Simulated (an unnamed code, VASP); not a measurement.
# Cross-check of SiO2 between VASP and the unnamed code, part 2 of 2

One calculation is typed for both programs; each brings its own data sets. How far apart do they land? The cell is taken from a series of runs on this material, whose earlier steps may have relaxed, scaled, displaced or heated it; both programs get it as it stands.

VASP 6.6.1 and the unnamed code.

So far: The starting structure; VASP: zone-centre phonons, PBEsol.

## Step 3: unnamed code: zone-centre phonons, PBEsol

Level of this step: the unnamed code beside VASP: Kohn-Sham DFT, plane waves, PBEsol (unnamed code).

The unnamed code runs on its PAW soft_1 files.

The same cell, functional and mesh now go to the unnamed code, which takes its cutoff from its data sets.

File input.yaml:

```yaml
crystal:
  lattice:
    - [2.7586710601, 0.0, 0.0]
    - [-1.37933553, 2.3194943871, 0.0]
    - [0.0, 0.0, 28.308]
  atoms:
    - { symbol: Si, position: [0.0, 0.0, 0.3532570298] }
    - { symbol: O, position: [0.3320050794, 0.6640101588, 0.3850990692] }
    - { symbol: O, position: [0.6679949206, 0.3359898412, 0.3214149904] }
  periodic: [true, true, false]
kpoints:
  mp_grid: { grid: [12, 12, 1] }
hamiltonian:
  xc: pbesol
  pseudopotentials: { kind: paw, paw: { folder: soft_1 }, xc_functional: pbe }
scf:
  occupations: { method: fixed }
output:
  eigenvalues: true
phonons:
  method: dfpt
```

Launch:

```sh
$ dft run input.yaml --threads 4 --pin off --max-ram 16384MiB --backend cpu --events-out ev --progress --plain --runs-dir out
```

Numbers of over 12 decimals in the logs are rounded to 6 here.

Output:

```text
Warning: crystal.symmetry: narrowed to the stabiliser of the run's FFT grids — unitary ops 4 → 2. A phonons.method: dfpt run fills in the rows of the dynamical matrix that it does not solve by its symmetry operations, which is exact only for operations that map its FFT grids onto themselves: filled in by any other, the frequencies could depend on the order in which like atoms are typed, or, by more than the grids' own error, on where the crystal sits among the grids' points. Excluded: 2 operations. The run can therefore solve more perturbations, solve them on more k-points, or both, and cost more. [rest of the remark cut]
Engine: dft, aarch64-unknown-linux-gnu
Pseudopotentials: kind: paw
Pseudopotential: Si, paw, valence charge 4, recommended cutoff 420 eV (normal), soft_1/Si.paw
Pseudopotential: O, paw, valence charge 6, recommended cutoff 420 eV (normal), soft_1/O.paw
Functional definition: PBEsol
  exchange = pbesol_x
  correlation = pbesol_c
Crystal: 3 atoms, lattice volume = 181.135 Å³
Basis set: ecut = 420 eV, 3553 PW (Γ), exchange–correlation on 40×40×384 points (8 copies of the dense FFT grid, shifted against one another)
Bands: 12, of which v1, the nominal top of the filled ones, is band 8 counted from 1 (7 counted from 0)
Symmetry: 4 space group operations
k-points: 43 of 144 (irreducible under 2 space group operations, time reversal used)
Non-local potential: Si, projectors of the file, l = 0: 2, l = 1: 2, l = 2: 1
Non-local potential: O, projectors of the file, l = 0: 2, l = 1: 2, l = 2: 1
PAW form: soft (Blöchl's): semilocal exchange-correlation on the pseudo side does not see the compensation charge
PAW frozen core: Si, regenerated for the run's functional, and the local potential with it (the file was generated under x = pbe(κ = 0.804, μ = 0.219515), c = pbe(β = 0.066725))
PAW frozen core: O, regenerated for the run's functional, and the local potential with it (the file was generated under x = pbe(κ = 0.804, μ = 0.219515), c = pbe(β = 0.066725))
PAW one-centre angular grid: Si, 110 points (default); XC on 64 Gauss nodes
PAW one-centre angular grid: O, 110 points (default); XC on 64 Gauss nodes
Initial density: superposition of atomic densities (neutral atoms: chi_scale 0, normalization atom)
Initial wavefunctions: pseudopotential atomic-orbital guess
Functional: x = pbesol(κ = 0.804, μ = 0.123457), c = pbesol(β = 0.046)
SCF iter   1: F=—  HF=-1747.794435 eV  |F-HF|=—  |Δ(HF+E_count)|=         —  Δρ=6.31e-2  dr2=6.31e0  ethr=3.10e-3  ⟨swp⟩=8.7  Hψ=4600  notcnv=0  defer=81
preconditioner: auto → none  [insulator: Δε(μ)=7.838 eV  Ē_g=19.147 eV  n_scr=16 (ndim 8)  ℏωp=11.0 eV  f_vac=0.804  ε∞_Penn≈1.3]
SCF iter   2: F=—  HF=-1746.135513 eV  |F-HF|=—  |Δ(HF+E_count)|=    1.66e0  Δρ=3.14e-2  dr2=8.13e-1  ethr=3.10e-3  ⟨swp⟩=6.4  Hψ=2386  notcnv=0  defer=79
SCF iter   3: F=—  HF=-1745.909225 eV  |F-HF|=—  |Δ(HF+E_count)|=   2.26e-1  Δρ=9.89e-3  dr2=6.73e-2  ethr=3.10e-3  ⟨swp⟩=4.4  Hψ=1543  notcnv=0  defer=81
SCF iter   4: F=—  HF=-1745.908769 eV  |F-HF|=—  |Δ(HF+E_count)|=   4.57e-4  Δρ=9.50e-4  dr2=1.94e-3  ethr=4.21e-4  ⟨swp⟩=3.4  Hψ=994  notcnv=0  defer=86
SCF iter   5: F=—  HF=-1745.908344 eV  |F-HF|=—  |Δ(HF+E_count)|=   4.24e-4  Δρ=3.03e-4  dr2=7.08e-5  ethr=1.21e-5  ⟨swp⟩=5.0  Hψ=1453  notcnv=0  defer=86
SCF iter   6: F=—  HF=-1745.908342 eV  |F-HF|=—  |Δ(HF+E_count)|=   2.32e-6  Δρ=1.37e-4  dr2=1.54e-5  ethr=4.43e-7  ⟨swp⟩=3.4  Hψ=1198  notcnv=0  defer=86
SCF iter   7: F=—  HF=-1745.908339 eV  |F-HF|=—  |Δ(HF+E_count)|=   3.12e-6  Δρ=4.57e-5  dr2=1.59e-6  ethr=9.62e-8  ⟨swp⟩=2.7  Hψ=930  notcnv=0  defer=86
SCF iter   8: F=—  HF=-1745.908380 eV  |F-HF|=—  |Δ(HF+E_count)|=   4.16e-5  Δρ=3.88e-6  dr2=2.54e-8  ethr=9.92e-9  ⟨swp⟩=3.1  Hψ=1123  notcnv=0  defer=86
SCF iter   9: F=—  HF=-1745.908380 eV  |F-HF|=—  |Δ(HF+E_count)|=   1.06e-8  Δρ=7.58e-7  dr2=7.76e-10  ethr=1.59e-10  ⟨swp⟩=3.8  Hψ=1196  notcnv=0  defer=86
SCF iter  10: F=-1745.908380 eV  HF=-1745.908380 eV  |F-HF|=7.73e-12  |Δ(HF+E_count)|=  1.71e-10  Δρ=1.30e-7  dr2=2.07e-11  ethr=1.00e-12  ⟨swp⟩=31.4  Hψ=8321  notcnv=0
SCF 1 converged in 10 iterations: F = -1745.908380 eV  dr2 = 2.07e-11
  greatest PAW one-centre occupation: 0.862 electrons in one spin orbital (limit 2), on the O atom at site 2 (counted from 0), in its partial waves of l = 0
DFPT response loops at Γ: preconditioner auto → none (the input reference at scf.mixing.eps_inf says where Resta's filter doesn't serve); β = 0.50; Broyden in place of MSR1
SCF converged after 10 iterations
Free energy (F): -1745.908380 eV
Harris-Foulkes:  -1745.908380 eV  (|F-HF|=7.73e-12)
Internal energy: -1745.908380 eV  (E = F + TS)
E sigma→0 (E₀):  -1745.908380 eV
Fermi energy:    -8.852096 eV
--- Per-component energies (eV) ---
  E_band       = -253.606354
  E_kinetic    = 388.806561
  E_local      = -22517.027334  (includes V_loc(G=0)·N_el)
  E_nonlocal   = 124.917239
  E_hartree    = 11035.892784
  E_xc         = -199.846513
  E_vxc        = -232.802912  (∫ρ·V_xc dr)
  E_paw        = -812.420177  (= ΣΔE_a)
  E_vpaw       = -89.286877  (= ΣTr[D̂ρ^β])
  E_aug_tail   = 0.001587  (compensation charges beyond the density's cutoff)
  E_ewald      = 10233.665335
  E_core_change = 0.102137  (= ΣΔE_core)
  E_smearing   = -0.000000  (= −TS)
  E_closure    = 0.000000  (closes the sum)
  Σ components = -1745.908380   (vs F -1745.908380, Δ=0.00e0)
--- Band table (eV; the first three rows and the last of 43) ---
  k-point 0: bands = [... 4 lower, -10.8948, -9.9295, -9.9198, -9.4659, -2.5500, -0.7958 (-0.7958°), -0.1841, -0.0585]
  k-point 1: bands = [... 4 lower, -11.2878, -10.3082, -9.9027, -9.2130, -2.1143, -0.5065 (-0.5066°), 0.0256, 0.1294]
  k-point 2: bands = [... 4 lower, -11.7383, -11.0899, -9.9175, -8.9714, -1.1807 (-1.1807°), 0.0401 (0.0400°), 0.5517, 0.7528]
  k-point 42: bands = [... 4 lower, -13.5796, -11.9390, -10.2206, -9.0361, 1.1140, 3.2741 (3.2741°), 3.6198, 4.7582]
  ° read free of the cell's end (the report's vacuum.weakly_bound_levels)
--- Phonons (Γ-DFPT): 9 representative perturbations + reference, on 43 of 144 k-points (Σ response iterations 42) ---
  ASR residual: 2.225e-4 → 0.000e0 eV/Å²; symmetrization residual: 1.636e-6 eV/Å²
  The last average, over the group as it would stand without the narrowing to the FFT grids, took up to 4.975e-7 eV/Å² of the zone centre's force constants
  ASR residual per site (eV/Å²): 4.84e-5 2.23e-4 2.20e-4
  Γ frequencies (cm⁻¹): 0.00 0.00 0.00 502.89 523.94 549.02 570.07 672.39 923.61
  non-analytic LO–TO correction: not included (Born effective charges unavailable; polar crystals: no LO–TO splitting at Γ)
```

Elapsed: 22 s, on 4 threads of Arm Neoverse V1, shared host; peak memory 0.67 GiB.

## Step 4: Comparison

Known differences besides the potentials themselves: fixed occupations in the unnamed code, narrow Gaussian smearing in VASP; the unnamed code cuts the interaction across the vacuum, VASP repeats the sheet with a dipole correction (LDIPOL); the cutoff is 420 eV in the unnamed code and 600 eV in VASP; the unnamed code makes its cores anew for this functional, VASP keeps those of its PBE data sets. Total energies have different zeros and are not compared.

The two programs side by side:

```tsv
quantity	unnamed code	VASP	difference
frequency 1 of the sorted lists (cm⁻¹)	0.0	-138.0	+138.0
```

That frequency is where the two lists differ most. Here are all the zone-centre modes by rising frequency (cm⁻¹; imaginary ones negative). Three are rigid translations and should lie at zero:

```tsv
program	modes
unnamed code	0.0, 0.0, 0.0, 502.9, 523.9, 549.0, 570.1, 672.4, 923.6
VASP	-138.0, 0.0, 0.0, 511.3, 527.7, 553.2, 579.7, 673.6, 993.0
```

Not compared: the zone-centre modes one by one (VASP has an acoustic mode far from zero). Where the cell holds vacuum, a pressure given here is an average over it and none of the material.

## Step 5: Summary of results

```
difference in frequency 1 of the sorted lists (zone-centre phonons, PBEsol) : 138 cm⁻¹
```

**Reading.** The difference in frequency 1 of the sorted lists is 138 cm⁻¹ (zone-centre phonons, PBEsol). What causes the difference of the zone-centre phonons, PBEsol pair stays open here. Such differences can come from data sets, numerical settings and the points named under the comparisons, not from the functional's error against experiment.

## Correction: the dipole correction in a response run

The run discussed here is from an earlier part, so its input isn't shown above.

The input of VASP's phonon run of SiO2 at PBEsol combines linear response (IBRION = 8) with the dipole correction (LDIPOL). VASP doesn't warn of that, but in this version the combination can spoil the modes that move atoms along the normal. The modes show it: a free slab can be moved in any direction at no cost, so three of them must be zero, yet only two lie within 10 cm⁻¹ of zero.

The rerun leaves the dipole correction out. Changes to INCAR:

```diff
-LDIPOL = .TRUE.
-IDIPOL = 3
-DIPOL = 0.5 0.5 0.353
-LVHAR = .TRUE.
-KPAR = 2
+KPAR = 4
```

KPAR shares the k points among the ranks. The runs side by side:

| run | LDIPOL |
| --- | --- |
| first run | on |
| rerun | off |
| finite displacements | on |

The modes in cm⁻¹, with imaginary ones negative and each column sorted, so that a row need not be the same vibration throughout:

| no. | first run | rerun | finite displacements | unnamed code, unchanged |
| --- | --- | --- | --- | --- |
| 1 | -138.0 | -0.1 | -0.1 | 0.0 |
| 2 | 0.0 | 0.0 | -0.1 | 0.0 |
| 3 | 0.0 | 0.0 | 0.0 | 0.0 |
| 4 | 511.3 | 511.3 | 511.3 | 502.9 |
| 5 | 527.7 | 527.7 | 527.2 | 523.9 |
| 6 | 553.2 | 553.2 | 553.3 | 549.0 |
| 7 | 579.7 | 579.0 | 579.2 | 570.1 |
| 8 | 673.6 | 671.2 | 670.9 | 672.4 |
| 9 | 993.0 | 914.0 | 920.6 | 923.6 |

Finite displacements (IBRION = 6) are an independent check, and do work with the dipole correction. Row by row, the rerun and that check differ by at most 6.7 cm⁻¹. Differences are taken before rounding. The first run was on 2 MPI ranks of Intel Xeon Platinum 8259CL at 2.50GHz (Skylake/Cascade Lake), shared host. The new runs used another build of VASP 6.6.1, on 4 MPI ranks of AMD EPYC (Zen 3) in a virtual machine, shared host.

Row by row, the first run and the rerun differ most at no. 1 (-138.0 against -0.1 cm⁻¹) and no. 9 (993.0 against 914.0 cm⁻¹). Row by row, the rerun and the unnamed code differ by at most 9.7 cm⁻¹. These values supersede the first ones. Other numbers and conclusions above still rest on the first settings, and may be off too.

[Lines on the potential files, build, host, timing and source positions are cut from VASP's logs without a mark.]

[Logs are printed without paths, hosts, clocks, repeated set-up lines and the standing remarks that a program may print on its own settings, such as how far it seeks lower states.]

[Hosts, paths, dates, database ids (printed as entryN), source tags and the programs' standing remarks are cut or masked in the printed files.]

[VASP runs that did not converge can be left out without a line of their own.]
